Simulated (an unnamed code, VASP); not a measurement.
# CsPbBr3 in two plane-wave programs

Wanted: the spread between two codes on one cell, functional and k mesh. The cell is taken from a series of runs on this material, whose earlier steps may have relaxed, scaled, displaced or heated it; both programs get it as it stands.

Calculated with the unnamed code; plane waves, with VASP 6.6.1 beside it; G0W0 gap at HSE06 form with 60 % exact exchange, screening 0.2078 1/A.

## Step 1: The structure

The structure is cubic, space group Pm-3m (No. 221). Conventional cell: a = 5.949 Å, b = 5.949 Å, c = 5.949 Å, α = 90.00°, β = 90.00°, γ = 90.00°. Nearest to Cs lie 12 Br at 4.21 Å. Nearest to Pb lie 6 Br at 2.97 Å. Br has 2 Pb at 2.97 Å and 4 Cs at 4.21 Å nearest. Farther neighbours and most contacts between anions are not listed.

Coordinates:

```cif
data_structure
_symmetry_space_group_name_H-M 'P 1'
_symmetry_Int_Tables_number 1
_cell_length_a 5.9486
_cell_length_b 5.9486
_cell_length_c 5.9486
_cell_angle_alpha 90.000
_cell_angle_beta 90.000
_cell_angle_gamma 90.000
_cell_volume 210.50
loop_
_atom_site_label
_atom_site_type_symbol
_atom_site_fract_x
_atom_site_fract_y
_atom_site_fract_z
_atom_site_occupancy
Cs1 Cs 0.00000 0.00000 0.00000 1
Pb2 Pb 0.50000 0.50000 0.50000 1
Br3 Br 0.50000 0.50000 0.00000 1
Br4 Br 0.50000 0.00000 0.50000 1
Br5 Br 0.00000 0.50000 0.50000 1
```

## Step 2: unnamed code: G0W0 gap, HSE06 form with 60 % exact exchange, screening 0.2078 1/A

The unnamed code runs on its PAW soft_1 files.

Quasiparticle shifts depend on high empty states and on the cores, so they are the hardest test of two PAW sets.

input.yaml

```yaml
crystal:
  lattice:
    - [5.94863082, 0.0, 0.0]
    - [0.0, 5.94863082, 0.0]
    - [0.0, 0.0, 5.94863082]
  atoms:
    - { symbol: Cs, position: [0.0, 0.0, 0.0] }
    - { symbol: Pb, position: [0.5, 0.5, 0.5] }
    - { symbol: Br, position: [0.5, 0.5, 0.0] }
    - { symbol: Br, position: [0.5, 0.0, 0.5] }
    - { symbol: Br, position: [0.0, 0.5, 0.5] }
kpoints:
  mp_grid: { grid: [2, 2, 2] }
hamiltonian:
  xc:
    exchange: pbe
    correlation: pbe
    exx: { coeff: 0.6, omega: 0.2078 }
  pseudopotentials: { kind: paw, paw: { folder: soft_1 } }
scf:
  occupations: { method: fixed }
gw:
  n_empty_bands: 878
  ecut_chi: 150.0
  qp_bands: [v2, c2]
  qp_kpoints: band_edges
  screening: { model: contour_deformation }
```

Started as:

```
dft run input.yaml --threads 3 --pin off --max-ram 92160MiB --backend cuda --events-out ev --progress --plain --runs-dir out --devices 1 --max-vram 13GiB
```

Numbers of over 12 decimals in the logs are rounded to 6 here.

Log:

```text
exact exchange: scf.exx.singularity resolves to wigner_seitz, which cuts the screened interaction at the faces of the exchange supercell's Wigner-Seitz cell, so that each pair interacts once, at the shortest of its separations (the periodic images that this leaves out come, for a point-like exchange hole, to about 0.002 eV on a filled level). The cut falls within the interaction's reach, and what an exchange supercel [...]
GPUs: using 1 of 1 available (devices: 1).
Engine: dft, x86_64-unknown-linux-gnu
Pseudopotentials: kind: paw
Pseudopotential: Cs, paw, valence charge 9, recommended cutoff 420 eV (normal), soft_1/Cs.paw
Pseudopotential: Pb, paw, valence charge 14, recommended cutoff 420 eV (normal), soft_1/Pb.paw
Pseudopotential: Br, paw, valence charge 7, recommended cutoff 420 eV (normal), soft_1/Br.paw
Functional definition: unnamed
  parameter a_1 = 0.6
  parameter omega_1 = 0.2078/angstrom
  exchange = pbe_x + (-a_1)*pbe_x_sr(omega_1) + a_1*exact_x_sr(omega_1)
  correlation = pbe_c
davidson cushion auto → on  (no smearing: the cushion is to keep the highest requested band from converging to the state above it; pin scf.eigensolver.cushion to override)
concurrent solve slots: 2 of 3 are kept, ahead of what memory takes: no pass of the eigensolver takes more rounds on 2
device memory: the entry about to start is reckoned to put 1.3 GiB on a device that reports 47.5 GiB free (of which the cap on the GPU budget leaves the run 13.0 GiB)
GPU FFT provider: cuFFT
GPU libraries: cuBLAS 13.8.2, cuFFT 12.4.0, cuSOLVER 12.3.4
Crystal: 5 atoms, lattice volume = 210.499 Å³
Basis set: ecut = 420 eV, 4067 PW (Γ)
Bands: 27, of which v1, the nominal top of the filled ones, is band 22 counted from 1 (21 counted from 0)
Symmetry: 48 space group operations
Space group: Pm-3m (ITA 221), of the structure as read, at distance tolerance 5.9e-5 Å
k-points: 4 of 8
Non-local potential: Cs, projectors of the file, l = 0: 3, l = 1: 2, l = 2: 2, l = 3: 2
Non-local potential: Pb, projectors of the file, l = 0: 2, l = 1: 2, l = 2: 2, l = 3: 1
Non-local potential: Br, projectors of the file, l = 0: 2, l = 1: 2, l = 2: 2
PAW form: soft (Blöchl's): semilocal exchange-correlation on the pseudo side does not see the compensation charge
PAW frozen core: Cs, regenerated for the run's functional, and the local potential with it (the file was generated under x = pbe(κ = 0.804, μ = 0.219515), c = pbe(β = 0.066725))
PAW frozen core: Pb, regenerated for the run's functional, and the local potential with it (the file was generated under x = pbe(κ = 0.804, μ = 0.219515), c = pbe(β = 0.066725))
PAW frozen core: Br, regenerated for the run's functional, and the local potential with it (the file was generated under x = pbe(κ = 0.804, μ = 0.219515), c = pbe(β = 0.066725))
PAW one-centre angular grid: Cs, 194 points (default); XC on 96 Gauss nodes
PAW one-centre angular grid: Pb, 590 points (default); XC on 64 Gauss nodes
PAW one-centre angular grid: Br, 110 points (default); XC on 64 Gauss nodes
Initial density: superposition of atomic densities (chi_scale 0.1, normalization cell, long waves kept (reshape's long-wave potential 0.01 eV rms))
Initial wavefunctions: pseudopotential atomic-orbital guess
GPU buffer pool allocated for 64000 grid points (all kernels)
GPU transforms: local potential and band sums: pruned to the plane-wave sphere, on 40×40×40
Functional: x = pbe(κ = 0.804, μ = 0.219515), c = pbe(β = 0.066725), warm-up for x = pbe(κ = 0.804, μ = 0.219515) + 0.6 (exact − pbe) at short range (hse, ω = 0.2078 Å⁻¹), c = pbe(β = 0.066725)
SCF iter   1: F=—  HF=-25936.156303 eV  |F-HF|=—  |Δ(HF+E_count)|=         —  Δρ=1.85e-2  dr2=1.94e0  ethr=1.00e-1  ⟨swp⟩=5.8  Hψ=309  notcnv=0
preconditioner: auto → none  [insulator: Δε(μ)=1.575 eV  Ē_g=12.500 eV  n_scr=26 (ndim 8)  ℏωp=16.6 eV  f_vac=0.013]
iter 2 solved again at ethr=3.99e-4 eV; its pass at ethr=4.41e-3 eV (dr2=1.76e-1 eV) is discarded
[...]
Frozen-core exchange: fock
SCF iter   1: F=—  HF=-25969.769852 eV  |F-HF|=—  |Δ(HF+E_count)|=         —  Δρ=7.33e-3  dr2=1.00e-1  ethr=1.27e-6  ⟨swp⟩=9.2  Hψ=666  notcnv=0
preconditioner: auto → none  [insulator: Δε(μ)=3.426 eV  Ē_g=11.216 eV  n_scr=26 (ndim 8)  ℏωp=13.1 eV  f_vac=0.060]
SCF iter   2: F=—  HF=-25969.723250 eV  |F-HF|=—  |Δ(HF+E_count)|=   4.66e-2  Δρ=2.76e-3  dr2=2.68e-2  ethr=1.27e-6  ⟨swp⟩=5.8  Hψ=453  notcnv=0
SCF iter   3: F=—  HF=-25969.806799 eV  |F-HF|=—  |Δ(HF+E_count)|=   8.35e-2  Δρ=1.79e-3  dr2=9.04e-3  ethr=1.27e-6  ⟨swp⟩=5.5  Hψ=468  notcnv=0
SCF iter   4: F=—  HF=-25969.803119 eV  |F-HF|=—  |Δ(HF+E_count)|=   3.68e-3  Δρ=1.67e-4  dr2=7.59e-4  ethr=1.27e-6  ⟨swp⟩=4.5  Hψ=373  notcnv=0
SCF iter   5: F=—  HF=-25969.806493 eV  |F-HF|=—  |Δ(HF+E_count)|=   3.37e-3  Δρ=2.80e-4  dr2=2.85e-4  ethr=1.45e-7  ⟨swp⟩=5.8  Hψ=440  notcnv=0  defer=1
SCF iter   6: F=-25969.806380 eV  HF=-25969.806381 eV  |F-HF|=1.46e-6  |Δ(HF+E_count)|=   1.12e-4  Δρ=2.96e-5  dr2=5.14e-5  ethr=1.45e-7  ⟨swp⟩=3.8  Hψ=341  notcnv=0
SCF 2 stopped early in 6 iterations: F = -25969.806380 eV  dr2 = 5.14e-5
  greatest PAW one-centre occupation: 0.984 electrons in one spin orbital (limit 2), on the Pb atom at site 1 (counted from 0), in its partial waves of l = 2
hybrid outer 1: dexx = +1.116e-1 eV, tail = 8.62e-4 eV
[...]
SCF iter   4: F=-25969.809293 eV  HF=-25969.809294 eV  |F-HF|=2.89e-8  |Δ(HF+E_count)|=   8.77e-7  Δρ=5.47e-6  dr2=5.10e-8  ethr=8.92e-10  ⟨swp⟩=5.5  Hψ=373  notcnv=0  defer=1
SCF 3 converged in 4 iterations: F = -25969.809293 eV  dr2 = 5.10e-8
hybrid outer 2: dexx = +2.130e-5 eV, tail = 1.31e-6 eV, Δε = 1.74e-2 eV (about 7.86e-4 eV left of the loop's levels)
GPU FFT provider: cuFFT
GPU libraries: cuBLAS 13.8.2, cuFFT 12.4.0, cuSOLVER 12.3.4
GPU buffer pool allocated for 64000 grid points (all kernels)
GPU transforms: local potential and band sums: pruned to the plane-wave sphere, on 40×40×40
Exchange kernel: α = 0.6000, screened, ω = 0.2078 Å⁻¹, Wigner–Seitz truncation, v(0) = 977.0677 eV·Å³, q-mesh 2×2×2, nearest image of the exchange supercell L = 11.90 Å, pair-density grid 30×30×30, without the augmentation charges, whose exchange is taken in its separable form by FFT convolution over the k-point mesh (sized by the pseudopotential files, 40×40×40 at the most), smooth part of the exact exchange by density-matrix convolution in up to 1.67 GiB of GPU memory as planned if the GPU has room (build and FFT work areas not counted)
Frozen-core exchange: fock
SCF iter   1: F=—  HF=-25969.809302 eV  |F-HF|=—  |Δ(HF+E_count)|=         —  Δρ=1.12e-5  dr2=1.74e-7  ethr=1.49e-8  ⟨swp⟩=3.8  Hψ=263  notcnv=0
preconditioner: auto → none  [insulator: Δε(μ)=3.489 eV  Ē_g=11.234 eV  n_scr=26 (ndim 8)  ℏωp=13.1 eV  f_vac=0.078]
iter 2 solved again at ethr=2.67e-11 eV; its pass at ethr=3.50e-10 eV (dr2=1.18e-8 eV) is discarded
SCF iter   2: F=-25969.809302 eV  HF=-25969.809302 eV  |F-HF|=5.17e-10  |Δ(HF+E_count)|=   5.29e-8  Δρ=4.04e-6  dr2=1.59e-8  ethr=2.67e-11  ⟨swp⟩=3.8  Hψ=587  notcnv=0  defer=1
SCF 4 converged in 2 iterations: F = -25969.809302 eV  dr2 = 1.59e-8
hybrid outer 3: dexx = +3.411e-8 eV, tail = 3.67e-8 eV, Δε = 3.76e-4 eV (about 7.61e-5 eV left of the loop's levels)
device memory: the entry about to start is reckoned to put 5.5 GiB on a device that reports 44.5 GiB free (of which the cap on the GPU budget leaves the run 13.0 GiB)
NSCF: frozen V_eff on 4 k-points
Exchange-term sweep: 0 of 4 (spin, k) points
Exchange-term sweep: 1 of 4 (spin, k) points
Exchange-term sweep: 2 of 4 (spin, k) points
Exchange-term sweep: 3 of 4 (spin, k) points
Exchange-term sweep: 4 of 4 (spin, k) points
G₀W₀ screening: q 1/4
[... further progress lines ...]
hybrid SCF converged: 3 outer / 12 inner (+5 warm-up), last move |dexx| = 3.41e-8 eV, tail = 3.67e-8 eV
Stability not checked: this state was not tested for a lower state beside it, because the functional holds exact exchange (a hybrid, or Hartree-Fock), whose exchange loop this test does not read (fock_operator; see scf.lower_state_search)
Free energy (F): -25969.809302 eV
Frozen-core exchange: fock
Harris-Foulkes:  -25969.809302 eV  (|F-HF|=5.17e-10)
Internal energy: -25969.809302 eV  (E = F + TS)
E sigma→0 (E₀):  -25969.809302 eV
Fermi energy:    2.129375 eV
--- Per-component energies (eV) ---
  E_band       = -398.481073
  E_kinetic    = 829.245403
  E_local      = -2594.461677  (includes V_loc(G=0)·N_el)
  E_nonlocal   = 481.107328
  E_hartree    = 963.694329
  E_xc         = -499.343976
  E_vxc        = -316.463422  (∫ρ·V_xc dr)
  E_exx        = -210.195520  (= α·E_x^exact, valence–valence)
  E_paw        = -22694.876742  (= ΣΔE_a)
  E_vpaw       = -304.905911  (= ΣTr[D̂ρ^β])
  E_aug_tail   = -0.000017  (compensation charges beyond the density's cutoff)
  E_ewald      = -2242.703825
  E_core_change = -2.274603  (= ΣΔE_core)
  E_smearing   = -0.000000  (= −TS)
  E_closure    = -0.000000  (closes the sum)
  Σ components = -25969.809302   (vs F -25969.809302, Δ=0.00e0)
--- Band table (eV) ---
  k-point 0: bands = [... 18 lower, -0.6489, -0.4909, -0.4909, -0.4909, 7.2191, 8.3939]
  k-point 1: bands = [... 18 lower, -0.7534, -0.6072, -0.6072, 0.3621, 6.7030, 8.7296]
  k-point 2: bands = [... 18 lower, -0.8704, -0.7596, -0.1161, 1.2813, 6.1823, 6.1823]
  k-point 3: bands = [... 18 lower, -0.1070, -0.1070, -0.1070, 2.1294, 5.6189, 5.6189]
  guard bands above this table: 3 of the run's 27 bands. The solve was not asked for them (output.publish_guard_bands: true or output.eigenvalues: true publishes all)
--- G₀W₀: contour deformation, 6 samples at zero and on the imaginary axis and 1 off it, 8 q-points, 878 empty bands' worth ---
  eigenvalues of the whole cell's RPA ε∞ on this k-mesh (on a slab, of 1 + 4πα/V) = 3.9087, 3.9087, 3.9087; static W/v taken at q = 0 is 0.255840
  bands read: the sum over 900 bands ends inside a degenerate multiplet in 1 slot, whose members it reads at an even weight; the widest, k=0: bands 900 to 902 (counted from 1) at 1/3 each
  gw.qp_kpoints: band_edges: 4 of 4 stored k-points solved, in 1 pass; an edge of the gap read off the rows below is read off those points alone
    ik  band        ε_KS         Σx   Σc(E_QP)       V_xc       Z   E_QP_lin       E_QP  E_QP is
     0    21     -0.4909   -19.2904     1.8535   -17.5374  0.8037    -0.3905    -0.3904  root
     0    22     -0.4909   -19.2904     1.8535   -17.5374  0.8037    -0.3905    -0.3904  root
     0    23      7.2191    -3.2940    -3.0354    -6.2039  0.8552     7.0938     7.0936  root
     0    24      8.3939    -2.9108    -2.9734    -5.8257  0.8553     8.3354     8.3353  root
     1    21     -0.6072   -19.0586     1.8801   -17.2676  0.8031    -0.5181    -0.5180  root
     1    22      0.3621   -19.8202     1.3300   -18.4563  0.8122     0.3282     0.3282  root
     1    23      6.7030    -8.2357    -3.4197   -11.7480  0.8279     6.7958     6.7956  root
     1    24      8.7296    -3.9305    -3.0949    -6.9471  0.8503     8.6514     8.6514  root
     2    21     -0.1161   -19.5263     1.8332   -17.7762  0.8056    -0.0330    -0.0328  root
     2    22      1.2813   -19.7417     1.0124   -18.5773  0.8183     1.1291     1.1295  root
     2    23      6.1823    -7.7374    -3.3406   -11.1719  0.8316     6.2763     6.2762  root
     2    24      6.1823    -7.7374    -3.3406   -11.1719  0.8316     6.2763     6.2762  root
     3    21     -0.1070   -19.5532     1.8346   -17.8028  0.8055    -0.0229    -0.0227  root
     3    22      2.1294   -19.7830     0.7638   -18.7765  0.8227     1.8861     1.8867  root
     3    23      5.6189    -7.0866    -3.2700   -10.4436  0.8356     5.7060     5.7059  root
     3    24      5.6189    -7.0866    -3.2700   -10.4436  0.8356     5.7060     5.7059  root
```

Wall time 50 s (1 × NVIDIA H100 80GB HBM3 (shared by up to 6 runs) with 3 threads of AMD EPYC 7R13 (Zen 3), shared host); peak memory 2 GiB.

Reading the cycles: dr2 is the Hartree energy of the density residual (eV), the measure of convergence; HF is the Harris–Foulkes estimate of the energy, which meets the free energy F at convergence.

## Correction: the share of exact exchange, and the frequency grid

The input and log of the main run discussed here aren't shown above.

The two programs did not start from the same functional. The comparison was meant to have 60 % exact exchange, as the headings say and as the unnamed code was given, but the INCAR of VASP's G0W0 run has AEXX = 0.25. That is a valid input, so VASP had no reason to object, and the first comparison says nothing about the programs. The ground state, the empty bands and the GW step all have to be run again with the right share.

The frequency grid needs mending too. The log has this warning:

```text
 -----------------------------------------------------------------------------
|                                                                             |
|           W    W    AA    RRRRR   N    N  II  N    N   GGGG   !!!           |
|           W    W   A  A   R    R  NN   N  II  NN   N  G    G  !!!           |
|           W    W  A    A  R    R  N N  N  II  N N  N  G       !!!           |
|           W WW W  AAAAAA  RRRRR   N  N N  II  N  N N  G  GGG   !            |
|           WW  WW  A    A  R   R   N   NN  II  N   NN  G    G                |
|           W    W  A    A  R    R  N    N  II  N    N   GGGG   !!!           |
|                                                                             |
|     Automatic setting of frequency mesh for GW failed. Frequency mesh       |
|     properly not suitable for determining QP energies. Consider             |
|     increasing number of kpoints.                                           |
|                                                                             |
 -----------------------------------------------------------------------------
```

NOMEGA = 64 has to cover frequencies up to 324 eV, and near 10 eV its points are 1.52 eV apart. Its first step, 1.59 eV, is too large beside a starting gap of 2.41 eV. The warning suggests more k points, but the grid itself can be refined on the same mesh. A coarse grid also brings a wide broadening, because the default CSHIFT goes as OMEGAMAX/NOMEGA, and that shifts the quasiparticle levels.

The rerun takes more frequencies, sets the end of the grid's dense part (OMEGAMAX), and fixes CSHIFT so that grid and broadening can be tested one at a time. After a fresh ground state and empty bands, the GW step runs with these changes:

```diff
-AEXX = 0.25
+AEXX = 0.6
-HFSCREEN = 0.2
+HFSCREEN = 0.2078
-NOMEGA = 64
+NOMEGA = 384
+MAXMEM = 1400
+OMEGAMAX = 30
+CSHIFT = 0.2
```

MAXMEM only caps each rank's memory. Started by `mpirun -np 17 vasp_std`, it gives these band edges in OUTCAR:

```text
 k-point   4 :       0.5000    0.5000    0.5000
  band No.  KS-energies  QP-energies   sigma(KS)   V_xc(KS)     V^pw_x(r,r')   Z            occupation Imag(sigma)
    ...
     23      -0.6229      -0.9866     -15.1077     -14.6642     -15.8745       0.8202       2.0000       0.0160
     24       2.9207       2.8741      -8.3572      -8.3012      -5.1294       0.8320       0.0000      -0.0338
```

The series that tests it:

| run | NOMEGA | OMEGAMAX (eV) | CSHIFT (eV) | spacing near 10 eV (eV) | grid warning | gap (eV) |
| --- | --- | --- | --- | --- | --- | --- |
| first run | 64 | default | default | 1.52 | yes | 3.764 |
| with AEXX mended | 64 | default | default | 1.67 | yes | 4.284 |
| test | 192 | 30 | 0.4 | 0.31 | no | 3.871 |
| test | 192 | 30 | 0.2 | 0.31 | no | 3.868 |
| rerun | 384 | 30 | 0.2 | 0.15 | no | 3.861 |

Doubling the grid from 192 to 384 points moves the gap by 7 meV, and the warning is gone. Halving the broadening from 0.4 to 0.2 eV moves it by 4 meV. The rerun is thus converged in the frequency integration to about 0.02 eV. Differences are taken before rounding. The first run was on 1 × NVIDIA H100 80GB HBM3 (shared with other runs) with 1 MPI rank × 3 threads of AMD EPYC 7R13 (Zen 3), shared host. The new runs used another build of VASP 6.6.1, on 17 MPI ranks of AMD EPYC (Zen 3) in a virtual machine, shared host.

The quasiparticle gap on this mesh is 3.86 eV, not 3.76 eV: the first set-up put it 0.10 eV (2 %) too low. Convergence in the bands, the response cutoff and the k mesh is a separate matter, which this test doesn't settle.

(Continued in part 2 of 2.)

[Lines on the potential files, build, host, timing and source positions are cut from VASP's logs without a mark.]

[Logs are printed without paths, hosts, clocks, repeated set-up lines and the standing remarks that a program may print on its own settings, such as how far it seeks lower states.]

[Hosts, paths, dates, database ids (printed as entryN), source tags and the programs' standing remarks are cut or masked in the printed files.]
